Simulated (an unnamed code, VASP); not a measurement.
# SnO2: VASP beside the unnamed code, part 2 of 3

Aim: how closely do two programs agree when they are given the same cell, functional and k mesh? The cell is taken from a series of runs on this material, whose earlier steps may have relaxed, scaled, displaced or heated it; both programs get it as it stands.

VASP 6.6.1 and the unnamed code.

So far: Set-up; VASP: zone-centre phonons, PBE, pair 1.

### Step 3. The unnamed code: zone-centre phonons, PBE, pair 1

Level of this step: the unnamed code beside VASP: Kohn-Sham DFT, plane waves, PBE (unnamed code).

The unnamed code runs on its PAW soft_1 files.

The same cell, functional and mesh now go to the unnamed code, which takes its cutoff from its data sets.

The input, input.yaml:

```yaml
crystal:
  lattice:
    - [3.1944688019, 0.0, 0.0]
    - [-1.5972344009, 2.6859137224, 0.0]
    - [0.0, 0.0, 28.7]
  atoms:
    - { symbol: Sn, position: [0.3323082019, 0.6646164038, 0.3484320557] }
    - { symbol: O, position: [0.6671792324, 0.3343584648, 0.3911755774] }
    - { symbol: O, position: [0.6671792324, 0.3343584648, 0.3056885341] }
  periodic: [true, true, false]
kpoints:
  mp_grid: { grid: [12, 12, 1] }
hamiltonian:
  xc: pbe
  pseudopotentials: { kind: paw, paw: { folder: soft_1 } }
scf:
  occupations: { method: fixed }
output:
  eigenvalues: true
phonons:
  method: dfpt
```

Launch:

```console
dft run input.yaml --threads 4 --pin off --max-ram 16384MiB --backend cpu --events-out ev --progress --plain --runs-dir out
```

Numbers of over 12 decimals in the logs are rounded to 6 here.

The program printed:

```text
Warning: crystal.symmetry: narrowed to the stabiliser of the run's FFT grids — unitary ops 4 → 2. A phonons.method: dfpt run fills in the rows of the dynamical matrix that it does not solve by its symmetry operations, which is exact only for operations that map its FFT grids onto themselves: filled in by any other, the frequencies could depend on the order in which like atoms are typed, or, by more than the grids' own error, on where the crystal sits among the grids' points. Excluded: 2 operations. The run can therefore solve more perturbations, solve them on more k-points, or both, and cost more. [rest of the remark cut]
Engine: dft, aarch64-unknown-linux-gnu
Pseudopotentials: kind: paw
Pseudopotential: Sn, paw, valence charge 14, recommended cutoff 420 eV (normal), soft_1/Sn.paw
Pseudopotential: O, paw, valence charge 6, recommended cutoff 420 eV (normal), soft_1/O.paw
Functional definition: PBE
  parameter kappa = 0.804
  parameter beta = 0.066725
  exchange = pbe_x(kappa = kappa, mu = beta*pi^2/3)
  correlation = pbe_c(beta = beta)
Crystal: 3 atoms, lattice volume = 246.248 Å³
Basis set: ecut = 420 eV, 4791 PW (Γ), exchange–correlation on 48×48×384 points (8 copies of the dense FFT grid, shifted against one another)
Bands: 17, of which v1, the nominal top of the filled ones, is band 13 counted from 1 (12 counted from 0)
Symmetry: 4 space group operations
k-points: 43 of 144 (irreducible under 2 space group operations, time reversal used)
Non-local potential: Sn, projectors of the file, l = 0: 2, l = 1: 2, l = 2: 2, l = 3: 1
Non-local potential: O, projectors of the file, l = 0: 2, l = 1: 2, l = 2: 1
PAW form: soft (Blöchl's): semilocal exchange-correlation on the pseudo side does not see the compensation charge
PAW one-centre angular grid: Sn, 590 points (default); XC on 64 Gauss nodes
PAW one-centre angular grid: O, 110 points (default); XC on 64 Gauss nodes
Initial density: superposition of atomic densities (neutral atoms: chi_scale 0, normalization atom)
Initial wavefunctions: pseudopotential atomic-orbital guess
Functional: x = pbe(κ = 0.804, μ = 0.219515), c = pbe(β = 0.066725)
SCF iter   1: F=—  HF=-7160.096617 eV  |F-HF|=—  |Δ(HF+E_count)|=         —  Δρ=6.14e-2  dr2=1.14e1  ethr=3.10e-3  ⟨swp⟩=7.3  Hψ=4371  notcnv=0  defer=86
preconditioner: auto → none  [insulator: Δε(μ)=2.241 eV  Ē_g=18.403 eV  n_scr=16 (ndim 8)  ℏωp=12.1 eV  f_vac=0.800  ε∞_Penn≈1.4]
SCF iter   2: F=—  HF=-7158.622496 eV  |F-HF|=—  |Δ(HF+E_count)|=    1.47e0  Δρ=5.40e-2  dr2=5.85e0  ethr=3.10e-3  ⟨swp⟩=5.5  Hψ=2904  notcnv=0  defer=83
SCF iter   3: F=—  HF=-7157.137141 eV  |F-HF|=—  |Δ(HF+E_count)|=    1.49e0  Δρ=9.98e-3  dr2=1.19e-1  ethr=3.10e-3  ⟨swp⟩=5.1  Hψ=2574  notcnv=0  defer=83
SCF iter   4: F=—  HF=-7157.123260 eV  |F-HF|=—  |Δ(HF+E_count)|=   1.39e-2  Δρ=1.77e-3  dr2=1.13e-2  ethr=4.56e-4  ⟨swp⟩=3.8  Hψ=1921  notcnv=0  defer=84
SCF iter   5: F=—  HF=-7157.119118 eV  |F-HF|=—  |Δ(HF+E_count)|=   4.14e-3  Δρ=6.40e-4  dr2=7.59e-4  ethr=4.36e-5  ⟨swp⟩=3.4  Hψ=1546  notcnv=0  defer=86
SCF iter   6: F=—  HF=-7157.118888 eV  |F-HF|=—  |Δ(HF+E_count)|=   2.30e-4  Δρ=1.97e-4  dr2=6.46e-5  ethr=2.92e-6  ⟨swp⟩=3.5  Hψ=1777  notcnv=0  defer=86
SCF iter   7: F=—  HF=-7157.118880 eV  |F-HF|=—  |Δ(HF+E_count)|=   8.39e-6  Δρ=4.58e-5  dr2=2.80e-6  ethr=2.48e-7  ⟨swp⟩=3.3  Hψ=1621  notcnv=0  defer=86
SCF iter   8: F=—  HF=-7157.118880 eV  |F-HF|=—  |Δ(HF+E_count)|=   5.38e-7  Δρ=6.96e-6  dr2=7.06e-8  ethr=1.08e-8  ⟨swp⟩=3.1  Hψ=1719  notcnv=0  defer=86
SCF iter   9: F=—  HF=-7157.118880 eV  |F-HF|=—  |Δ(HF+E_count)|=  3.23e-10  Δρ=6.67e-7  dr2=6.52e-10  ethr=2.72e-10  ⟨swp⟩=3.9  Hψ=1715  notcnv=0  defer=85
SCF iter  10: F=-7157.118880 eV  HF=-7157.118880 eV  |F-HF|=7.28e-12  |Δ(HF+E_count)|=  4.27e-10  Δρ=7.59e-8  dr2=5.54e-12  ethr=1.00e-12  ⟨swp⟩=23.7  Hψ=8938  notcnv=0
SCF 1 converged in 10 iterations: F = -7157.118880 eV  dr2 = 5.54e-12
  greatest PAW one-centre occupation: 0.994 electrons in one spin orbital (limit 2), on the Sn atom at site 0 (counted from 0), in its partial waves of l = 2
DFPT response loops at Γ: preconditioner auto → none (the input reference at scf.mixing.eps_inf says where Resta's filter doesn't serve); β = 0.50; Broyden in place of MSR1
SCF converged after 10 iterations
Free energy (F): -7157.118880 eV
Harris-Foulkes:  -7157.118880 eV  (|F-HF|=7.28e-12)
Internal energy: -7157.118880 eV  (E = F + TS)
E sigma→0 (E₀):  -7157.118880 eV
Fermi energy:    -8.345722 eV
--- Per-component energies (eV) ---
  E_band       = -524.099593
  E_kinetic    = 501.881367
  E_local      = -44822.652038  (includes V_loc(G=0)·N_el)
  E_nonlocal   = 249.171419
  E_hartree    = 22110.251560
  E_xc         = -267.005981
  E_vxc        = -260.514506  (∫ρ·V_xc dr)
  E_paw        = -4696.445659  (= ΣΔE_a)
  E_vpaw       = -412.490554  (= ΣTr[D̂ρ^β])
  E_aug_tail   = 0.001696  (compensation charges beyond the density's cutoff)
  E_ewald      = 19767.678755
  E_smearing   = -0.000000  (= −TS)
  E_closure    = -0.000000  (closes the sum)
  Σ components = -7157.118880   (vs F -7157.118880, Δ=0.00e0)
--- Band table (eV; the first three rows and the last of 43) ---
  k-point 0: bands = [... 9 lower, -9.7624, -9.2785, -9.1839, -8.9585, -7.8919, -2.9615, -0.3523, -0.1123]
  k-point 1: bands = [... 9 lower, -9.9852, -9.4380, -9.2929, -8.9219, -7.4834, -2.6314, -0.2285, 0.0297]
  k-point 2: bands = [... 9 lower, -10.2454, -10.0400, -9.3314, -8.8208, -6.7428, -1.8226, -0.2813, 0.2046]
  k-point 42: bands = [... 9 lower, -11.5268, -11.4046, -9.9263, -8.4173, -4.5849, -3.0112, 0.9115, 1.0939]
--- Phonons (Γ-DFPT): 9 representative perturbations + reference, on 43 of 144 k-points (Σ response iterations 42) ---
  ASR residual: 1.824e-4 → 0.000e0 eV/Å²; symmetrization residual: 1.372e-5 eV/Å²
  The last average, over the group as it would stand without the narrowing to the FFT grids, took up to 2.992e-6 eV/Å² of the zone centre's force constants
  ASR residual per site (eV/Å²): 1.82e-4 5.23e-5 5.31e-5
  Γ frequencies (cm⁻¹): -155.14 -107.43 0.00 0.00 0.00 297.63 312.55 491.86 615.74
  non-analytic LO–TO correction: not included (Born effective charges unavailable; polar crystals: no LO–TO splitting at Γ)
```

Run time: 49 s. Hardware: 4 threads of Arm Neoverse V1, shared host; peak memory 0.97 GiB.

### Step 4. Differences

Known differences besides the potentials themselves: fixed occupations in the unnamed code, narrow Gaussian smearing in VASP; the unnamed code cuts the interaction across the vacuum, VASP repeats the sheet with a dipole correction (LDIPOL); the cutoff is 420 eV in the unnamed code and 600 eV in VASP. Total energies have different zeros and are not compared.

Compared:

```csv
quantity,unnamed code,VASP,difference
frequency 3 of the sorted lists (cm⁻¹),0.0,-37.1,+37.1
```

That frequency is where the two lists differ most. Here are all the zone-centre modes by rising frequency (cm⁻¹; imaginary ones negative). Three are rigid translations and should lie at zero:

```csv
program,modes
unnamed code,"-155.1, -107.4, 0.0, 0.0, 0.0, 297.6, 312.6, 491.9, 615.7"
VASP,"-144.8, -93.7, -37.1, -0.3, -0.2, 303.1, 317.5, 517.9, 617.0"
```

Not compared: the zone-centre modes one by one (VASP has an acoustic mode far from zero). Where the cell holds vacuum, a pressure given here is an average over it and none of the material.

### Step 5. VASP: zone-centre phonons, PBE, pair 2

Second derivatives magnify differences that forces hide, and they need a tight electronic threshold.

The input, INCAR:

```
SYSTEM = SnO2
PREC = Accurate
ENCUT = 600
EDIFF = 1E-08
NELM = 120
ISMEAR = 0
SIGMA = 0.01
LREAL = .FALSE.
ALGO = Normal
GGA = PE
NBANDS = 19
LORBIT = 11
LWAVE = .FALSE.
LCHARG = .FALSE.
ISIF = 2
LDIPOL = .TRUE.
IDIPOL = 3
DIPOL = 0.5 0.5 0.348
LVHAR = .TRUE.
IBRION = 8
LASPH = .TRUE.
GGA_COMPAT = .FALSE.
EFERMI = MIDGAP
NELMDL = -8
KPAR = 2
```

The input, POSCAR:

```
SnO2
1.0
    3.1014260212      0.0000000000      0.0000000000
   -1.5507130106      2.7664911340      0.0000000000
    0.0000000000      0.0000000000     28.7000000000
Sn O
1 2
Direct
    0.3341648110      0.6683296219      0.3484320557
    0.6662509278      0.3325018556      0.3911763627
    0.6662509278      0.3325018556      0.3056877488
```

The input, KPOINTS:

```
Automatic mesh
0
Gamma
12 12 1
0 0 0
```

Potentials, in the order of the species: Sn_d and O (PBE family, release 64).

Launch:

```console
mpirun -np 2 vasp_std
```

The program printed:

```text
[... set-up lines as in an earlier step ...]
 entering main loop
       N       E                     dE             d eps       ncg     rms          rms(c)
DAV:   1     0.250091608970E+03    0.25009E+03   -0.12296E+04  1818   0.124E+03
DAV:   2     0.187016958025E+02   -0.23139E+03   -0.22288E+03  2271   0.282E+02
DAV:   3    -0.184859968154E+02   -0.37188E+02   -0.36695E+02  1948   0.135E+02
DAV:   4    -0.196948119762E+02   -0.12088E+01   -0.12079E+01  2324   0.296E+01
[...]
DAV:  26    -0.167036369538E+02   -0.34555E-07   -0.25045E-10  1743   0.189E-04    0.119E-05
DAV:  27    -0.167036369821E+02   -0.28210E-07    0.97384E-12  1609   0.851E-05    0.514E-06
DAV:  28    -0.167036369907E+02   -0.86707E-08    0.81379E-11  1593   0.670E-05
   1 F= -.16703637E+02 E0= -.16703637E+02  d E =0.000000E+00
 Linear response reoptimize wavefunctions to high precision
DAV:   1    -0.167036369945E+02   -0.37821E-08    0.12838E-10  1567   0.389E-05
DAV:   2    -0.167036369945E+02   -0.36380E-11    0.13241E-10  1420   0.163E-05
 Linear response DOF=           6
 Linear response progress:
[...]
RMM:  12    -0.357909319005E+00   -0.13008E-06   -0.33468E-08  3380   0.102E-04    0.529E-06
RMM:  13    -0.357909266846E+00    0.52159E-07   -0.27607E-08  3373   0.452E-05    0.148E-06
RMM:  14    -0.357909262093E+00    0.47528E-08   -0.17195E-08  3288   0.246E-05    0.926E-07
 first order change of Fermi-energy  -0.45830E-01
 force on displaced ion       2 direction 2 :  -0.000  -1.516   0.343
 Linear response progress:
  Degree of freedom:   6/  6
       N       E                     dE             d eps       ncg     rms          rms(c)
RMM:   1    -0.407841618132E+00   -0.40784E+00    0.31842E-01  3725   0.428E+00
RMM:   2    -0.391672903295E+00    0.16169E-01   -0.22540E-02  3158   0.111E+00    0.426E-01
RMM:   3    -0.393788080766E+00   -0.21152E-02   -0.19853E-02  3045   0.785E-01    0.491E-01
RMM:   4    -0.389751323448E+00    0.40368E-02   -0.47857E-03  2923   0.417E-01    0.653E-02
[...]
RMM:  22    -0.390669954637E+00   -0.45422E-07    0.17396E-08  3194   0.166E-05    0.237E-07
RMM:  23    -0.390669972244E+00   -0.17607E-07    0.10883E-08  2916   0.132E-05    0.126E-07
RMM:  24    -0.390669980936E+00   -0.86922E-08    0.36040E-10  2795   0.127E-05    0.599E-08
 first order change of Fermi-energy  -0.80070E+00
 force on displaced ion       2 direction 3 :   0.000   0.389 -17.840
 Linear response finished
```

From OUTCAR (step 5):

```text
  Total       -0.5544972     -2.1787083      0.0783811      0.0000000      0.0000000      0.0000000
  in kB       -3.6077574    -14.1754567      0.5099756      0.0000000      0.0000000      0.0000000
  external PRESSURE =      -5.7577461 kB  Pullay stress =       0.0000000 kB

 POSITION                                       TOTAL-FORCE (eV/Angst)
 -----------------------------------------------------------------------------------
      0.00000      1.84893     10.00000        -0.000000      0.010828      0.000000
      1.55071      0.91986     11.22676         0.000000     -0.005414      0.063930
      1.55071      0.91986      8.77324         0.000000     -0.005414     -0.063930
 -----------------------------------------------------------------------------------
    total drift:                                0.000001      0.000010     -0.000080

[... 1 part as in an earlier step ...]

[... 1 further part left out ...]
```

### Step 6. The unnamed code: zone-centre phonons, PBE, pair 2

The same cell, functional and mesh now go to the unnamed code, which takes its cutoff from its data sets.

The cell is taken from a series of runs on this material, whose earlier steps may have relaxed, scaled, displaced or heated it; both programs get it as it stands.

input.yaml, the sections that differ from step 3:

```yaml
crystal:
  lattice:
    - [3.1014260212, 0.0, 0.0]
    - [-1.5507130106, 2.766491134, 0.0]
    - [0.0, 0.0, 28.7]
  atoms:
    - { symbol: Sn, position: [0.334164811, 0.6683296219, 0.3484320557] }
    - { symbol: O, position: [0.6662509278, 0.3325018556, 0.3911763627] }
    - { symbol: O, position: [0.6662509278, 0.3325018556, 0.3056877488] }
  periodic: [true, true, false]
# kpoints, hamiltonian, scf, output, phonons: as in step 3
```

Launch:

```console
dft run input.yaml --threads 4 --pin off --max-ram 16384MiB --backend cpu --events-out ev --progress --plain --runs-dir out
```

The program printed:

```text
[...]
Crystal: 3 atoms, lattice volume = 246.248 Å³
Basis set: ecut = 420 eV, 4807 PW (Γ), exchange–correlation on 48×48×384 points (8 copies of the dense FFT grid, shifted against one another)
Bands: 17, of which v1, the nominal top of the filled ones, is band 13 counted from 1 (12 counted from 0)
Symmetry: 4 space group operations
[...]
k-point 2: bands = [... 9 lower, -10.1298, -10.0584, -9.2112, -8.8261, -6.7303, -1.8452, -0.4605, 0.2058]
  k-point 42: bands = [... 9 lower, -11.5486, -11.3802, -9.9253, -8.4028, -4.5199, -3.3086, 0.7351, 1.0935]
[...]
ASR residual: 1.176e-4 → 0.000e0 eV/Å²; symmetrization residual: 1.303e-5 eV/Å²
[...]
ASR residual per site (eV/Å²): 1.18e-4 5.58e-5 5.70e-5
  Γ frequencies (cm⁻¹): -155.48 -106.71 0.00 0.00 0.00 297.53 312.70 491.85 615.72
[...]
[key lines of the parts left out:]
SCF converged after 10 iterations
Free energy (F): -7157.118437 eV
Fermi energy:    -8.345850 eV
```

Run time: 48 s. Hardware: 4 threads of Arm Neoverse V1, shared host; peak memory 0.97 GiB.

### Step 7. Differences

Compared:

```csv
quantity,unnamed code,VASP,difference
frequency 3 of the sorted lists (cm⁻¹),0.0,-37.2,+37.2
```

That frequency is where the two lists differ most. Here are all the zone-centre modes by rising frequency (cm⁻¹; imaginary ones negative). Three are rigid translations and should lie at zero:

```csv
program,modes
unnamed code,"-155.5, -106.7, 0.0, 0.0, 0.0, 297.5, 312.7, 491.9, 615.7"
VASP,"-145.2, -92.5, -37.2, -0.1, 0.0, 302.9, 317.9, 517.9, 617.0"
```

Not compared: the zone-centre modes one by one (VASP has an acoustic mode far from zero). Where the cell holds vacuum, a pressure given here is an average over it and none of the material.

### A fault in the set-up: the dipole correction in a response run

The input of VASP's phonon run in step 5 combines linear response (IBRION = 8) with the dipole correction (LDIPOL). VASP doesn't warn of that, but in this version the combination can spoil the modes that move atoms along the normal. The modes show it: a free slab can be moved in any direction at no cost, so three of them must be zero, yet only two lie within 10 cm⁻¹ of zero.

The rerun leaves the dipole correction out. Changes to INCAR:

```diff
-LDIPOL = .TRUE.
-IDIPOL = 3
-DIPOL = 0.5 0.5 0.348
-LVHAR = .TRUE.
-KPAR = 2
+KPAR = 8
```

KPAR shares the k points among the ranks. Before and after:

| run | LDIPOL |
| --- | --- |
| first run | on |
| rerun | off |
| finite displacements | on |

The modes in cm⁻¹, with imaginary ones negative and each column sorted, so that a row need not be the same vibration throughout:

| no. | first run | rerun | finite displacements | unnamed code, unchanged |
| --- | --- | --- | --- | --- |
| 1 | -145.2 | -145.1 | -148.1 | -155.5 |
| 2 | -92.5 | -92.5 | -96.0 | -106.7 |
| 3 | -37.2 | -0.1 | -0.1 | 0.0 |
| 4 | -0.1 | 0.0 | 0.0 | 0.0 |
| 5 | 0.0 | 0.3 | 0.1 | 0.0 |
| 6 | 302.9 | 302.9 | 303.0 | 297.5 |
| 7 | 317.9 | 317.9 | 317.9 | 312.7 |
| 8 | 517.9 | 490.7 | 493.2 | 491.9 |
| 9 | 617.0 | 616.3 | 616.2 | 615.7 |

Finite displacements (IBRION = 6) are an independent check, and do work with the dipole correction. Row by row, the rerun and that check differ by at most 3.5 cm⁻¹. The first run was on 2 MPI ranks of Intel Xeon 6975P-C (Granite Rapids), shared host. The new runs used another build of VASP 6.6.1, on 8 MPI ranks of AMD EPYC (Zen 4) in a virtual machine, shared host.

Other runs of this study shared this setting, and were rerun too (modes are numbered from the lowest):

| run | quantity | first | rerun |
| --- | --- | --- | --- |
| PBE phonon run, first cell vector 3.194 Å | mode 3 (cm⁻¹) | -37.1 | -0.3 |
|  | mode 8 (cm⁻¹) | 517.9 | 490.6 |

Row by row, the first run and the rerun differ most at no. 3 (-37.2 against -0.1 cm⁻¹) and no. 8 (517.9 against 490.7 cm⁻¹). Row by row, the rerun and the unnamed code differ most at no. 1 (-145.1 against -155.5 cm⁻¹) and no. 2 (-92.5 against -106.7 cm⁻¹). These values supersede the first ones. Other numbers and conclusions above still rest on the first settings, and may be off too.

(Part 2 of 3 ends here.)

[Lines on the potential files, build, host, timing and source positions are cut from VASP's logs without a mark.]

[Logs are printed without paths, hosts, clocks, repeated set-up lines and the standing remarks that a program may print on its own settings, such as how far it seeks lower states.]

[Hosts, paths, dates, database ids (printed as entryN), source tags and the programs' standing remarks are cut or masked in the printed files.]

[VASP runs that did not converge can be left out without a line of their own.]
